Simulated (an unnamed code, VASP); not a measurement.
# Cross-check of CsPbCl3 between VASP and the unnamed code, part 2 of 2

One calculation is typed for both programs; each brings its own data sets and cutoff. How far apart do they land?

VASP 6.6.1 and the unnamed code.

So far: Starting point; VASP: G0W0 gap, PBE.

### 3. The unnamed code: G0W0 gap, PBE

Level of this step: the unnamed code beside VASP: G0W0 on Kohn-Sham DFT, plane waves, PBE, G0W0 (unnamed code).

The unnamed code runs on its default PAW (the set named soft_2) files.

The same cell, functional and mesh now go to the unnamed code, which takes its cutoff from its data sets.

input.yaml

```yaml
crystal:
  lattice:
    - [5.605, 0.0, 0.0]
    - [0.0, 5.605, 0.0]
    - [0.0, 0.0, 5.605]
  atoms:
    - { symbol: Cs, position: [0.0, 0.0, 0.0] }
    - { symbol: Pb, position: [0.5, 0.5, 0.5] }
    - { symbol: Cl, position: [0.5, 0.5, 0.0] }
    - { symbol: Cl, position: [0.0, 0.5, 0.5] }
    - { symbol: Cl, position: [0.5, 0.0, 0.5] }
hamiltonian:
  xc: pbe
  pseudopotentials: { kind: paw }
kpoints:
  mp_grid: { grid: [4, 4, 4] }
scf:
  occupations: { method: fixed }
gw:
  n_empty_bands: 865
  ecut_chi: 170.0
  qp_bands: [v2, c2]
  qp_kpoints: band_edges
  screening: { model: contour_deformation }
```

The run is started by

```sh
$ dft run input.yaml --threads 4 --pin off --max-ram 9216MiB --backend cpu --events-out ev --progress --plain --runs-dir out
```

Numbers of over 12 decimals in the logs are rounded to 6 here.

Output:

```text
Engine: dft, aarch64-unknown-linux-gnu
Pseudopotentials: kind: paw
Pseudopotential: Cs, paw, valence charge 9, recommended cutoff 420 eV (normal), Cs.paw
Pseudopotential: Pb, paw, valence charge 14, recommended cutoff 420 eV (normal), Pb.paw
Pseudopotential: Cl, paw, valence charge 7, recommended cutoff 420 eV (normal), Cl.paw
Functional definition: PBE
  parameter kappa = 0.804
  parameter beta = 0.066725
  exchange = pbe_x(kappa = kappa, mu = beta*pi^2/3)
  correlation = pbe_c(beta = beta)
Crystal: 5 atoms, lattice volume = 176.087 Å³
Basis set: ecut = 420 eV, 3407 PW (Γ)
Bands: 27, of which v1, the nominal top of the filled ones, is band 22 counted from 1 (21 counted from 0)
Symmetry: 48 space group operations
Space group: Pm-3m (ITA 221), of the structure as read, at distance tolerance 5.6e-5 Å
k-points: 10 of 64
Non-local potential: Cs, projectors of the file, l = 0: 3, l = 1: 2, l = 2: 2, l = 3: 2
Non-local potential: Pb, projectors of the file, l = 0: 2, l = 1: 2, l = 2: 2, l = 3: 2
Non-local potential: Cl, projectors of the file, l = 0: 2, l = 1: 2, l = 2: 2
PAW form: soft (Blöchl's): semilocal exchange-correlation on the pseudo side does not see the compensation charge
PAW one-centre angular grid: Cs, 194 points (default); XC on 64 Gauss nodes
PAW one-centre angular grid: Pb, 590 points (default); XC on 64 Gauss nodes
PAW one-centre angular grid: Cl, 110 points (default); XC on 64 Gauss nodes
Initial density: superposition of atomic densities (neutral atoms: chi_scale 0, normalization atom), corrected by the library's trained network
Initial wavefunctions: pseudopotential atomic-orbital guess
Functional: x = pbe(κ = 0.804, μ = 0.219515), c = pbe(β = 0.066725)
SCF iter   1: F=—  HF=-20823.255732 eV  |F-HF|=—  |Δ(HF+E_count)|=         —  Δρ=4.98e-4  dr2=5.56e-4  ethr=1.77e-3  ⟨swp⟩=4.9  Hψ=1118  notcnv=0  defer=24
preconditioner: auto → Resta (q_TF=auto, 2.165 Å⁻¹)  ε∞=2.9  [insulator: Δε(μ)=1.936 eV  Ē_g=13.257 eV  n_scr=26 (ndim 8)  ℏωp=18.1 eV  f_vac=0.062  ε∞_Penn≈2.9]
SCF iter   2: F=—  HF=-20823.254605 eV  |F-HF|=—  |Δ(HF+E_count)|=   1.13e-3  Δρ=2.59e-4  dr2=1.32e-4  ethr=1.26e-6  ⟨swp⟩=2.9  Hψ=644  notcnv=0  defer=28
SCF iter   3: F=—  HF=-20823.254630 eV  |F-HF|=—  |Δ(HF+E_count)|=   2.51e-5  Δρ=9.05e-5  dr2=1.04e-5  ethr=2.99e-7  ⟨swp⟩=2.0  Hψ=473  notcnv=0  defer=26
SCF iter   4: F=—  HF=-20823.254645 eV  |F-HF|=—  |Δ(HF+E_count)|=   1.56e-5  Δρ=3.04e-5  dr2=1.37e-6  ethr=2.35e-8  ⟨swp⟩=2.4  Hψ=426  notcnv=0  defer=22
iter 5 did not close the SCF: its close was put off for the readings that it lacked (scf_convergence_deferred on its scf_iter line)
SCF iter   5: F=-20823.254648 eV  HF=-20823.254648 eV  |F-HF|=5.81e-8  |Δ(HF+E_count)|=   2.91e-6  Δρ=4.56e-6  dr2=3.33e-8  ethr=3.11e-9  ⟨swp⟩=2.0  Hψ=446  notcnv=0  defer=24
SCF iter   6: F=-20823.254648 eV  HF=-20823.254648 eV  |F-HF|=4.40e-10  |Δ(HF+E_count)|=   7.30e-8  Δρ=6.96e-7  dr2=1.39e-9  ethr=7.57e-11  ⟨swp⟩=9.0  Hψ=1330  notcnv=0
SCF 1 converged in 6 iterations: F = -20823.254648 eV  dr2 = 1.39e-9
  greatest PAW one-centre occupation: 0.983 electrons in one spin orbital (limit 2), on the Pb atom at site 1 (counted from 0), in its partial waves of l = 2
NSCF: frozen V_eff on 10 k-points
G₀W₀ screening: q 1/10
G₀W₀ screening: q 2/10 (q-point 4)
G₀W₀ screening: q 3/10 (q-point 5)
G₀W₀ screening: q 4/10 (q-point 8)
G₀W₀ screening: q 5/10 (q-point 7)
G₀W₀ screening: q 6/10 (q-point 2)
G₀W₀ screening: q 7/10 (q-point 9)
G₀W₀ screening: q 8/10 (q-point 3)
G₀W₀ screening: q 9/10 (q-point 6)
G₀W₀ screening: q 10/10
G₀W₀ self-energy: k 1/3
G₀W₀ self-energy: k 2/3
G₀W₀ self-energy: k 3/3
SCF converged after 6 iterations
Free energy (F): -20823.254648 eV
Harris-Foulkes:  -20823.254648 eV  (|F-HF|=4.40e-10)
Internal energy: -20823.254648 eV  (E = F + TS)
E sigma→0 (E₀):  -20823.254648 eV
Fermi energy:    4.122116 eV
--- Per-component energies (eV) ---
  E_band       = -234.020968
  E_kinetic    = 913.644777
  E_local      = -2668.272142  (includes V_loc(G=0)·N_el)
  E_nonlocal   = 465.775464
  E_hartree    = 1011.037256
  E_xc         = -718.582273
  E_vxc        = -627.253710  (∫ρ·V_xc dr)
  E_paw        = -17446.658744  (= ΣΔE_a)
  E_vpaw       = -339.988984  (= ΣTr[D̂ρ^β])
  E_aug_tail   = 0.000317  (compensation charges beyond the density's cutoff)
  E_ewald      = -2380.199303
  E_smearing   = -0.000000  (= −TS)
  E_closure    = -0.000000  (closes the sum)
  Σ components = -20823.254648   (vs F -20823.254648, Δ=0.00e0)
--- Band table (eV; the first three rows and the last of 10) ---
  k-point 0: bands = [... 18 lower, 1.4707, 1.5782, 1.5782, 1.5782, 7.4574, 8.3927, 8.3927, 9.3016, ... 1 higher]
  k-point 1: bands = [... 18 lower, 1.4216, 1.5234, 1.5234, 1.6772, 7.9622, 8.7426, 8.7971, 8.9438, ... 1 higher]
  k-point 2: bands = [... 18 lower, 1.3729, 1.4678, 1.4678, 2.4264, 7.1388, 8.7953, 9.3025, 9.4428, ... 1 higher]
  k-point 9: bands = [... 18 lower, 1.8981, 1.8981, 1.8981, 4.1221, 6.0485, 6.0485, 6.0485, 9.2141, ... 1 higher]
--- G₀W₀: contour deformation, 7 samples at zero and on the imaginary axis and 2 off it, 64 q-points, 865 empty bands' worth ---
  eigenvalues of the whole cell's RPA ε∞ on this k-mesh (on a slab, of 1 + 4πα/V) = 4.3453, 4.3453, 4.3453; static W/v taken at q = 0 is 0.230133
  bands read: the sum over 887 bands ends inside a degenerate multiplet in 1 slot, whose members it reads at an even weight; the widest, k=9: bands 887 to 888 (counted from 1) at 1/2 each
  gw.qp_kpoints: band_edges: 3 of 10 stored k-points solved, in 1 pass; an edge of the gap read off the rows below is read off those points alone
    valence top: of the k-points left out ik 5 came nearest to being solved in a further pass, in band 22 (counted from 1, as in the quasiparticle table): it holds the edge there only if its correction is more favourable than any solved in that band by at least 0.820 eV; those differ by 0.441 eV
    conduction bottom: of the k-points left out ik 7 came nearest to being solved in a further pass, in band 23 (counted from 1, as in the quasiparticle table): it holds the edge there only if its correction is more favourable than any solved in that band by at least 0.447 eV; those differ by 0.132 eV
    ik  band        ε_KS         Σx   Σc(E_QP)       V_xc       Z   E_QP_lin       E_QP  E_QP is
     0    21      1.5782   -20.6410     3.0223   -16.2537  0.7374     0.1551     0.2133  root
     0    22      1.5782   -20.6410     3.0223   -16.2537  0.7374     0.1551     0.2133  root
     0    23      7.4574    -3.7535    -3.3659    -7.3996  0.8307     7.7389     7.7376  root
     0    24      8.3927    -3.4999    -3.3268    -7.2780  0.8305     8.8475     8.8440  root
     8    21      1.8931   -20.8856     2.9914   -16.5123  0.7406     0.4532     0.5111  root
     8    22      3.5042   -20.1007     1.0096   -18.1189  0.7713     2.5133     2.5319  root
     8    23      6.3381    -8.3842    -3.4351   -12.2310  0.8002     6.7528     6.7499  root
     8    24      6.3381    -8.3842    -3.4351   -12.2310  0.8002     6.7528     6.7499  root
     9    21      1.8981   -20.9020     2.9907   -16.5297  0.7406     0.4588     0.5166  root
     9    22      4.1221   -20.3994     0.7278   -18.7474  0.7753     3.1826     3.1980  root
     9    23      6.0485    -7.8986    -3.3931   -11.6788  0.8043     6.4381     6.4356  root
     9    24      6.0485    -7.8986    -3.3931   -11.6788  0.8043     6.4381     6.4356  root
```

Elapsed: 9.5 min, on 4 threads of Arm Neoverse V2, shared host; peak memory 4.7 GiB; 37 min of CPU time.

### 4. Differences

Known differences besides the potentials themselves: the two programs' PAW sets differ in cores and partial waves; the data sets hold 44 valence electrons in the unnamed code (default PAW (the set named soft_2) files) and 46 in VASP; the cutoff is 420 eV in the unnamed code and 300 eV in VASP; VASP leaves aspherical gradient terms in its spheres out (LASPH is not set), the unnamed code keeps them; the unnamed code integrates over frequency by contour deformation, VASP on a grid of NOMEGA points. Total energies have different zeros and are not compared.

The two programs side by side:

```
                 quantity  unnamed  VASP  difference
G0W0 gap on the mesh (eV)    3.26  3.92       -0.66
    PBE gap under it (eV)    1.93  1.93       -0.01
```

VASP's log warns that its frequency grid doesn't suit quasiparticle energies on this mesh.

### 5. Other set-ups

Further runs change the set-up of one program: the unnamed code's method, potentials or start, or VASP's data sets, cutoff or form of LDA. The table gives the unnamed code less VASP for each quantity, since a change that brings one quantity closer may part another.

```
                                       run  G0W0 gap on the mesh (eV)  PBE gap under it (eV)
                                  as above                      -0.66                -0.0075
  unnamed's larger PAW set (cutoff 900 eV)                      -0.73                -5.0e-5
norm-conserving potentials (cutoff 850 eV)                      -0.70                -1.6e-4
```

Wall times of the further runs, in the table's order: the unnamed code 15 min and the unnamed code 13 min, on 4 threads of Arm Neoverse V2, shared host.

### 6. Summary of results

```
difference in G0W0 gap on the mesh (G0W0 gap, PBE) : -0.66 eV
```

**Reading.** The difference in G0W0 gap on the mesh is -0.66 eV (G0W0 gap, PBE), beyond the 0.15 eV picked in this series as the mark of a large difference. G0W0 gap, PBE, the unnamed code's larger PAW set (cutoff 900 eV): the difference in PBE gap under it goes from -0.0075 to -5.0e-5 eV. G0W0 gap, PBE, norm-conserving potentials (cutoff 850 eV): the difference in PBE gap under it goes from -0.0075 to -1.6e-4 eV. Such differences can come from data sets, numerical settings and the points named under the comparisons, not from the functional's error against experiment.

### Correction: the frequency grid was too coarse

This part doesn't show the input or log of the run discussed here.

The log of VASP's G0W0 run holds a warning that should have been acted on:

```text
 -----------------------------------------------------------------------------
|                                                                             |
|           W    W    AA    RRRRR   N    N  II  N    N   GGGG   !!!           |
|           W    W   A  A   R    R  NN   N  II  NN   N  G    G  !!!           |
|           W    W  A    A  R    R  N N  N  II  N N  N  G       !!!           |
|           W WW W  AAAAAA  RRRRR   N  N N  II  N  N N  G  GGG   !            |
|           WW  WW  A    A  R   R   N   NN  II  N   NN  G    G                |
|           W    W  A    A  R    R  N    N  II  N    N   GGGG   !!!           |
|                                                                             |
|     Automatic setting of frequency mesh for GW failed. Frequency mesh       |
|     properly not suitable for determining QP energies. Consider             |
|     increasing number of kpoints.                                           |
|                                                                             |
 -----------------------------------------------------------------------------
```

The input set NOMEGA = 48 and nothing else about the grid, which reaches 330 eV with a spacing of 1.91 eV near 10 eV. Its first step, 2.01 eV, is too large beside a starting gap of 1.93 eV. The warning suggests more k points, but the grid itself can be refined on the same mesh. A coarse grid also brings a wide broadening, because the default CSHIFT goes as OMEGAMAX/NOMEGA, and that shifts the quasiparticle levels.

The rerun takes more frequencies, sets the end of the grid's dense part (OMEGAMAX), and fixes CSHIFT so that grid and broadening can be tested one at a time. After a fresh ground state and empty bands, the GW step runs with these changes:

```diff
-NOMEGA = 48
+NOMEGA = 384
+MAXMEM = 1400
+OMEGAMAX = 30
+CSHIFT = 0.2
```

MAXMEM only caps each rank's memory. All runs of the test:

| run | NOMEGA | OMEGAMAX (eV) | CSHIFT (eV) | spacing near 10 eV (eV) | grid warning | gap (eV) |
| --- | --- | --- | --- | --- | --- | --- |
| first run | 48 | default | default | 1.91 | yes | 3.916 |
| the same again | 48 | default | default | 1.91 | yes | 3.916 |
| test | 192 | 30 | 0.4 | 0.30 | no | 3.249 |
| test | 192 | 30 | 0.2 | 0.30 | no | 3.231 |
| rerun | 384 | 30 | 0.2 | 0.15 | no | 3.231 |

Doubling the grid from 192 to 384 points moves the gap by under 1 meV, and the warning is gone. Halving the broadening from 0.4 to 0.2 eV moves it by 18 meV. That leaves about 0.02 eV of doubt from the frequency integration. The first run was on 8 MPI ranks of Intel Xeon Platinum 8488C (Sapphire Rapids), shared host. The new runs used another build of VASP 6.6.1, on 24 MPI ranks of AMD EPYC (Zen 5) in a virtual machine, shared host.

The quasiparticle gap on this mesh is 3.23 eV, not 3.92 eV: the first grid put it 0.68 eV (21 %) too high. The GW correction to the starting gap is +1.30 eV in place of +1.98 eV. Anything else that rests on VASP's first quasiparticle levels still carries the first grid's error. Convergence in the bands, the response cutoff and the k mesh is a separate matter, which this test doesn't settle.

Beside the unnamed code, whose run is unchanged:

| quantity (eV) | unnamed code | VASP, first | VASP, rerun | difference, first | difference, rerun |
| --- | --- | --- | --- | --- | --- |
| G0W0 gap | 3.26 | 3.92 | 3.23 | -0.66 | +0.02 |

The two programs' G0W0 gaps were 0.66 eV apart, and now are 0.02 eV apart. Most of the first difference came from VASP's frequency grid.

[Lines on the potential files, build, host, timing and source positions are cut from VASP's logs without a mark.]

[Logs are printed without paths, hosts, clocks, repeated set-up lines and the standing remarks that a program may print on its own settings, such as how far it seeks lower states.]

[Hosts, paths, dates, database ids (printed as entryN), source tags and the programs' standing remarks are cut or masked in the printed files.]
